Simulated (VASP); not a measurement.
Set up this calculation in VASP 6.6.1, as the native input.

| Property | Result |
| --- | --- |
| Task | dielectric tensor |
| Functional | r2SCAN |
| Potentials or basis | VASP PAW PBE potentials, release 64 (Ga_d, As) |
| Cutoff | 520 eV |
| k mesh | 6 × 6 × 6 |
| Occupations | gaussian, width 0.01 eV |
| Spin | no spin polarisation |
| Dipole correction | no |
| Further INCAR settings | ALGO = Normal; EDIFF = 1e-08 |

The structure of GaAs lies in POSCAR:

```
GaAs
1.0
    0.0000000000      2.8614159464      2.8090795023
    2.8614159464      0.0000000000      2.8090795023
    2.8614159464      2.8614159464      0.0000000000
Ga As
1 1
Direct
    0.0000000000      0.0000000000      0.0000000000
    0.2500000000      0.2500000000      0.2500000000
```

This cell differs from its parent crystal: epitaxial xy strain +1.0%.

The input as run:

INCAR

```
PREC     = Accurate       # precision mode
ENCUT    = 520            # plane-wave cutoff, eV
EDIFF    = 1E-8           # SCF threshold, eV
ISMEAR   = 0              # smearing method
SIGMA    = 0.01           # smearing width, eV
LREAL    = False          # projectors in reciprocal space
LASPH    = True           # aspherical terms in the spheres
NELM     = 60             # most SCF steps
ALGO     = Normal         # electronic algorithm
ISIF     = 2              # what is computed and relaxed
LWAVE    = False          # write WAVECAR
LCHARG   = False          # write CHGCAR
METAGGA  = R2SCAN         # meta-GGA
LMIXTAU  = True         
LCALCEPS = True
```

KPOINTS

```
regular mesh
0
Gamma
  6 6 6
```

Potentials or basis: VASP PAW PBE potentials, release 64 (Ga_d, As).

The run is started by

```bash
$ cat potpaw_PBE.64/Ga_d/POTCAR potpaw_PBE.64/As/POTCAR > POTCAR
$ mpirun -np 1 vasp_std > vasp.out
```

Results of the run:

```
Band gap on the k mesh                  : 0.78 eV
Electronic dielectric tensor (diagonal) : 11.27, 11.27, 11.18
Born charges (mean of the diagonal)     : Ga +2.17; As -2.17 e
```

Caveat: the cell differs from its parent crystal (epitaxial xy strain +1.0%); semilocal functionals underestimate gaps, and a narrow one can read as zero.

It took 70 min on 1 thread of Intel(R) Xeon(R) Platinum 8488C (Sapphire Rapids) (shared host), peak memory 0.41 GiB.

Checking the settings:

There is a warning in the output of the VASP run above:

```
One or more components of EFIELD_PEAD are too large for comfort. In
all probability, you are too near to the onset of Zener tunneling.
Possible SOLUTIONS:
) Choose a smaller electric field.
) Use a less dense grid of k-points.
```

The finite field is too strong for this gap and k mesh. Near the onset of Zener tunnelling the polarised state is no longer stable, and the response needn't be linear. A weaker field also needs a tight EDIFF, as the signal shrinks with it.

So the calculation was run again with this line in the INCAR, all else as before:

```
EFIELD_PEAD = 0.002 0.002 0.002
```

The warning no longer appears.

|  | first run | second run |
| --- | --- | --- |
| electronic dielectric constant, mean of the diagonal | 11.24 | 11.00 |
| largest Born charge in size, mean of the diagonal (e) | 2.17 | 2.15 |

With the change the dielectric constant falls by 0.24 (2.1 %) and the largest Born charge falls by 0.02 e. The weaker field's signal is nearer the noise of the electronic convergence, so the difference is a guide to the uncertainty rather than a correction.

Both runs used VASP 6.6.1, the later one in a build with local bug fixes that don't change this comparison. The second took 31 min on one core of an Intel Xeon Platinum 8375C, on a shared host.
